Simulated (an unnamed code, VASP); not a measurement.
# Cross-check of Te2Mo between VASP and the unnamed code, part 2 of 2

Aim: how closely do two programs agree when they are given the same cell, functional and k mesh? The cell is taken from a series of runs on this material, whose earlier steps may have relaxed, scaled, displaced or heated it; both programs get it as it stands.

VASP 6.6.1 and the unnamed code.

So far: Starting point; VASP: single point, r2SCAN.

**3. The unnamed code: single point, r2SCAN**

Level of this step: the unnamed code beside VASP: Kohn-Sham DFT, plane waves, r2SCAN (unnamed code).

The unnamed code runs on its default PAW (the set named soft_2) files.

The same cell, functional and mesh now go to the unnamed code, which takes its cutoff from its data sets.

Contents of input.yaml:

```yaml
crystal:
  lattice:
    - [3.4364759577, 0.0, 0.0]
    - [-1.7182379789, 2.9760754789, 0.0]
    - [0.0, 0.0, 70.5]
  atoms:
    - { symbol: Te, position: [0.3333333333, 0.6666666667, 0.3323886752] }
    - { symbol: Mo, position: [0.6666666667, 0.3333333333, 0.3581347587] }
    - { symbol: Te, position: [0.3333333333, 0.6666666667, 0.3839389242] }
    - { symbol: Te, position: [0.6666666667, 0.3333333333, 0.4270085572] }
    - { symbol: Mo, position: [0.3333333333, 0.6666666667, 0.4527494713] }
    - { symbol: Te, position: [0.6666666667, 0.3333333333, 0.4784922028] }
    - { symbol: Te, position: [0.3333333333, 0.6666666667, 0.5215077972] }
    - { symbol: Mo, position: [0.6666666667, 0.3333333333, 0.5472505287] }
    - { symbol: Te, position: [0.3333333333, 0.6666666667, 0.5729914428] }
    - { symbol: Te, position: [0.6666666667, 0.3333333333, 0.6160610758] }
    - { symbol: Mo, position: [0.3333333333, 0.6666666667, 0.6418652413] }
    - { symbol: Te, position: [0.6666666667, 0.3333333333, 0.6676113248] }
  periodic: [true, true, false]
kpoints:
  mp_grid: { grid: [6, 6, 1] }
  band_path:
    path:
      - [0.0, 0.0, 0.0]
      - [0.5, 0.0, 0.0]
      - [0.3333333333, 0.3333333333, 0.0]
      - [0.0833333333, 0.0, 0.0]
      - [0.2222222222, 0.2222222222, 0.0]
    npoints: 1
hamiltonian:
  xc: r2scan
scf:
  occupations: { method: fixed }
  n_extra_bands: 8
output:
  eigenvalues: true
  forces: true
  stress: true
```

Command:

```sh
dft run input.yaml --threads 32 --pin off --max-ram 129024MiB --backend cuda --devices 1 --max-vram 157GiB --events-out ev --progress --plain --runs-dir out
```

Numbers of over 12 decimals in the logs are rounded to 6 here.

Output:

```text
scf.n_extra_bands = 8 over 92 filled bands (N_el = 184.0): the run solves 100 bands
GPUs: using 1 of 1 available (devices: 1).
Engine: dft, aarch64-unknown-linux-gnu
Pseudopotentials: kind: paw
Pseudopotential: Te, paw, valence charge 16, recommended cutoff 500 eV (meta_gga), Te.paw
Pseudopotential: Mo, paw, valence charge 14, recommended cutoff 500 eV (meta_gga), Mo.paw
Functional definition: r2SCAN
  parameter k0 = 0.174
  parameter k1 = 0.065
  parameter a1 = 4.9479
  exchange = r2scan_x(k0 = k0, k1 = k1, a1 = a1)
  correlation = r2scan_c
device memory: the entry about to start is reckoned to put 12.4 GiB on a device that reports 182.5 GiB free (of which the cap on the GPU budget leaves the run 157.0 GiB)
GPU FFT provider: cuFFT
GPU libraries: cuBLAS 13.8.1, cuFFT 12.4.0, cuSOLVER 12.3.2
GPU matrix products: emulated (plane waves: as basis.precision tells), large ones in fixed point in workspaces of 1.00 GiB
Crystal: 12 atoms, lattice volume = 721.018 Å³
Basis set: ecut = 500 eV, 18401 PW (Γ), exchange–correlation on 108×108×2160 points (64 copies of the dense FFT grid, shifted against one another)
Bands: 100, of which v1, the nominal top of the filled ones, is band 92 counted from 1 (91 counted from 0)
Symmetry: 12 space group operations
Space group: P-3m1 (ITA 164), of the structure as read, at distance tolerance 9.0e-5 Å
k-points: 7 of 36
Non-local potential: Te, projectors of the file, l = 0: 2, l = 1: 2, l = 2: 2, l = 3: 2
Non-local potential: Mo, projectors of the file, l = 0: 3, l = 1: 2, l = 2: 2, l = 3: 1
PAW form: soft (Blöchl's): semilocal exchange-correlation on the pseudo side does not see the compensation charge
PAW frozen core: Te, regenerated for the run's functional (the file was generated under x = pbe(κ = 0.804, μ = 0.219515), c = pbe(β = 0.066725))
PAW frozen core: Mo, regenerated for the run's functional (the file was generated under x = pbe(κ = 0.804, μ = 0.219515), c = pbe(β = 0.066725))
PAW one-centre angular grid: Te, 590 points (default); XC on 160 Gauss nodes
PAW one-centre angular grid: Mo, 590 points (default); XC on 160 Gauss nodes
Initial density: superposition of atomic densities (neutral atoms: chi_scale 0, normalization atom), corrected by the library's trained network
Initial wavefunctions: pseudopotential atomic-orbital guess
GPU buffer pool allocated for 393660 grid points (all kernels)
GPU transforms: local potential: pruned to the plane-wave sphere, on 25×25×540; band sums: pruned to the plane-wave sphere, on 27×27×540
Functional: x = r2scan, c = r2scan; τ floored in thin density (d = 2e-4 eV/Å³)
SCF iter   1: F=—  HF=-75831.527257 eV  |F-HF|=—  |Δ(HF+E_count)|=         —  Δρ=5.47e-3  dr2=4.60e-1  dr2_τ=7.52e-2  ethr=1.77e-3  ⟨swp⟩=7.0  Hψ=3359  notcnv=0  defer=33
preconditioner: auto → Resta (q_TF=auto, 2.173 Å⁻¹)  ε∞=4.0  [insulator: Δε(μ)=0.714 eV  Ē_g=6.783 eV  n_scr=114 (ndim 8)  ℏωp=11.7 eV  f_vac=0.611  ε∞_Penn≈4.0  vacuum switching on, ρ_ref=3.3e-3 e/Å³]
SCF iter   2: F=—  HF=-75831.693939 eV  |F-HF|=—  |Δ(HF+E_count)|=   1.67e-1  Δρ=3.71e-3  dr2=3.31e-1  dr2_τ=2.85e-2  ethr=2.50e-4  ⟨swp⟩=4.1  Hψ=1387  notcnv=0  defer=40
SCF iter   3: F=—  HF=-75831.670557 eV  |F-HF|=—  |Δ(HF+E_count)|=   2.34e-2  Δρ=1.96e-3  dr2=1.17e-2  dr2_τ=5.99e-4  ethr=1.80e-4  ⟨swp⟩=4.6  Hψ=1066  notcnv=0  defer=39
SCF iter   4: F=—  HF=-75831.684367 eV  |F-HF|=—  |Δ(HF+E_count)|=   1.38e-2  Δρ=8.09e-4  dr2=1.89e-2  dr2_τ=5.28e-4  ethr=6.34e-6  ⟨swp⟩=5.9  Hψ=2099  notcnv=0  defer=41
SCF iter   5: F=—  HF=-75831.684873 eV  |F-HF|=—  |Δ(HF+E_count)|=   5.06e-4  Δρ=1.71e-4  dr2=8.31e-4  dr2_τ=4.93e-5  ethr=6.34e-6  ⟨swp⟩=4.6  Hψ=959  notcnv=0  defer=41
SCF iter   6: F=—  HF=-75831.684720 eV  |F-HF|=—  |Δ(HF+E_count)|=   1.54e-4  Δρ=6.04e-5  dr2=1.51e-4  dr2_τ=4.15e-6  ethr=4.51e-7  ⟨swp⟩=3.6  Hψ=1315  notcnv=0  defer=41
SCF iter   7: F=—  HF=-75831.684547 eV  |F-HF|=—  |Δ(HF+E_count)|=   1.72e-4  Δρ=3.51e-5  dr2=2.90e-5  dr2_τ=1.19e-6  ethr=8.19e-8  ⟨swp⟩=3.4  Hψ=1134  notcnv=0  defer=41
SCF iter   8: F=—  HF=-75831.685513 eV  |F-HF|=—  |Δ(HF+E_count)|=   9.66e-4  Δρ=1.56e-5  dr2=2.18e-6  dr2_τ=4.45e-8  ethr=1.57e-8  ⟨swp⟩=3.4  Hψ=1120  notcnv=0  defer=41
SCF iter   9: F=—  HF=-75831.685516 eV  |F-HF|=—  |Δ(HF+E_count)|=   2.75e-6  Δρ=5.62e-6  dr2=1.00e-6  dr2_τ=2.28e-8  ethr=1.18e-9  ⟨swp⟩=4.1  Hψ=1596  notcnv=0  defer=39
SCF iter  10: F=—  HF=-75831.685516 eV  |F-HF|=—  |Δ(HF+E_count)|=   3.06e-7  Δρ=3.78e-6  dr2=5.67e-7  dr2_τ=1.71e-8  ethr=5.44e-10  ⟨swp⟩=2.6  Hψ=1021  notcnv=0  defer=39
SCF iter  11: F=-75831.685516 eV  HF=-75831.685516 eV  |F-HF|=3.74e-8  |Δ(HF+E_count)|=   2.98e-8  Δρ=1.05e-6  dr2=2.34e-8  dr2_τ=4.89e-10  ethr=5.43e-11  ⟨swp⟩=17.9  Hψ=5564  notcnv=0
SCF 1 converged in 11 iterations: F = -75831.685516 eV  dr2 = 2.34e-8
  greatest PAW one-centre occupation: 0.997 electrons in one spin orbital (limit 2), on the Te atom at site 6 (counted from 0), in its partial waves of l = 2
device memory: the entry about to start is reckoned to put 5.4 GiB on a device that reports 182.5 GiB free (of which the cap on the GPU budget leaves the run 157.0 GiB)
NSCF: frozen V_eff on 5 k-points
SCF converged after 11 iterations
Free energy (F): -75831.685516 eV
Harris-Foulkes:  -75831.685516 eV  (|F-HF|=3.74e-8)
Internal energy: -75831.685516 eV  (E = F + TS)
E sigma→0 (E₀):  -75831.685516 eV
Fermi energy:    -4.646239 eV
--- Per-component energies (eV) ---
  E_band       = -5608.984828
  E_kinetic    = 3227.355549
  E_local      = -2657668.400158  (includes V_loc(G=0)·N_el)
  E_nonlocal   = -1906.257068
  E_hartree    = 1328131.323647
  E_xc         = -1644.577132
  E_vxc        = -1930.749005  (∫ρ·V_xc dr)
  E_paw        = -50365.251058  (= ΣΔE_a)
  E_vpaw       = -3715.929728  (= ΣTr[D̂ρ^β])
  E_aug_tail   = -0.000248  (compensation charges beyond the density's cutoff)
  E_vtau       = 122.519912  (kinetic-family band-sum trace: ∫τ·v_τ [+ j·A + Jᵃ·Aᵃ] dr)
  E_ewald      = 1304392.726922
  E_core_change = 1.394029  (= ΣΔE_core)
  E_smearing   = -0.000000  (= −TS)
  E_closure    = -0.000000  (closes the sum)
  Σ components = -75831.685516   (vs F -75831.685516, Δ=0.00e0)
--- Forces (eV/Å), atoms counted from 1 ---
  atom   1  Te     0.00000000    -0.00000000    -0.28883246
  atom   2  Mo    -0.00000000     0.00000000    -0.09190713
  atom   3  Te     0.00000000    -0.00000000    -0.14115849
  atom   4  Te     0.00000000     0.00000000     0.10185798
  atom   5  Mo     0.00000000    -0.00000000    -0.00417196
  atom   6  Te    -0.00000000     0.00000000    -0.11124895
  atom   7  Te    -0.00000000    -0.00000000     0.11124895
  atom   8  Mo    -0.00000000     0.00000000     0.00417196
  atom   9  Te     0.00000000    -0.00000000    -0.10185798
  atom  10  Te    -0.00000000     0.00000000     0.14115849
  atom  11  Mo     0.00000000    -0.00000000     0.09190713
  atom  12  Te    -0.00000000     0.00000000     0.28883246
  max |Σ_I F_I| component: 2.31e-18 eV/Å
--- 2D stress c σ (N/m, compression-positive) ---
       22.069075       0.000000       0.000000
        0.000000      22.069075       0.000000
        0.000000       0.000000       0.000000
  P = ½ c Tr σ = 22.0691 N/m
--- Band table (eV; the first three rows and the last of 7) ---
[... rows of the band table ...]
```

It took 2.4 s on 1 × NVIDIA GB200 with 32 threads of Arm Neoverse V2, shared host; peak memory 2.2 GiB.

The column dr2 measures how far the density is from self-consistency, as an energy; F and HF (Harris–Foulkes) agree once it is small.

**4. Side by side**

Known differences besides the potentials themselves: VASP keeps PBE cores, the unnamed code makes them for the functional; fixed occupations in the unnamed code, narrow Gaussian smearing in VASP; the unnamed code cuts the interaction across the vacuum, VASP repeats the sheet with a dipole correction (LDIPOL); the data sets hold 184 valence electrons in the unnamed code (on its default PAW (the set named soft_2) files) and 104 in VASP; the cutoff is 500 eV in the unnamed code and 440 eV in VASP. Total energies have different zeros and are not compared.

Both answers:

```csv
quantity,unnamed code,VASP,difference
gap on the k mesh (eV),0.764,0.758,+0.006
```

Forces on 7 of the 12 atoms, those with the largest forces and the largest differences (eV/Å; atoms numbered as in POSCAR):

```csv
atom,"unnamed code x, y, z","VASP x, y, z"
Te1,"0.000, 0.000, -0.289","0.000, 0.000, -0.315"
Te2,"0.000, 0.000, -0.141","0.000, 0.000, -0.113"
Te3,"0.000, 0.000, 0.102","0.000, 0.000, 0.074"
Te4,"0.000, 0.000, -0.111","0.000, 0.000, -0.082"
Te5,"0.000, 0.000, 0.111","0.000, 0.000, 0.082"
Te7,"0.000, 0.000, 0.141","0.000, 0.000, 0.113"
Te8,"0.000, 0.000, 0.289","0.000, 0.000, 0.315"
```

The forces differ by 13 meV/Å r.m.s., which is 15.4 % of the r.m.s. force of 0.086 eV/Å (both taken over all components). A gap on the mesh is an upper bound, since the band edges may lie between its points. Where the cell holds vacuum, a pressure given here is an average over it and none of the material.

**5. Results**

| Quantity | Value |
| --- | --- |
| r.m.s. force difference (single point, r2SCAN) | 13 meV/Å |

The r.m.s. force difference is 13 meV/Å (single point, r2SCAN), beyond the 12 meV/Å picked in this series as the mark of a large difference. The data sets hold unlike numbers of valence electrons (184 in the unnamed code and 104 in VASP), so part of the differences may come from the potentials. What causes the difference of the single point, r2SCAN pair stays open here. VASP runs on this material, other cells and data sets included, that failed, at least at their first try: single point, r2SCAN (not converged). Such differences can come from data sets, numerical settings and the points named under the comparisons, not from the functional's error against experiment.

[Lines on the potential files, build, host, timing and source positions are cut from VASP's logs without a mark.]

[Logs are printed without paths, hosts, clocks, repeated set-up lines and the standing remarks that a program may print on its own settings, such as how far it seeks lower states.]

[Hosts, paths, dates, database ids (printed as entryN), source tags and the programs' standing remarks are cut or masked in the printed files.]

[VASP runs that did not converge can be left out without a line of their own.]
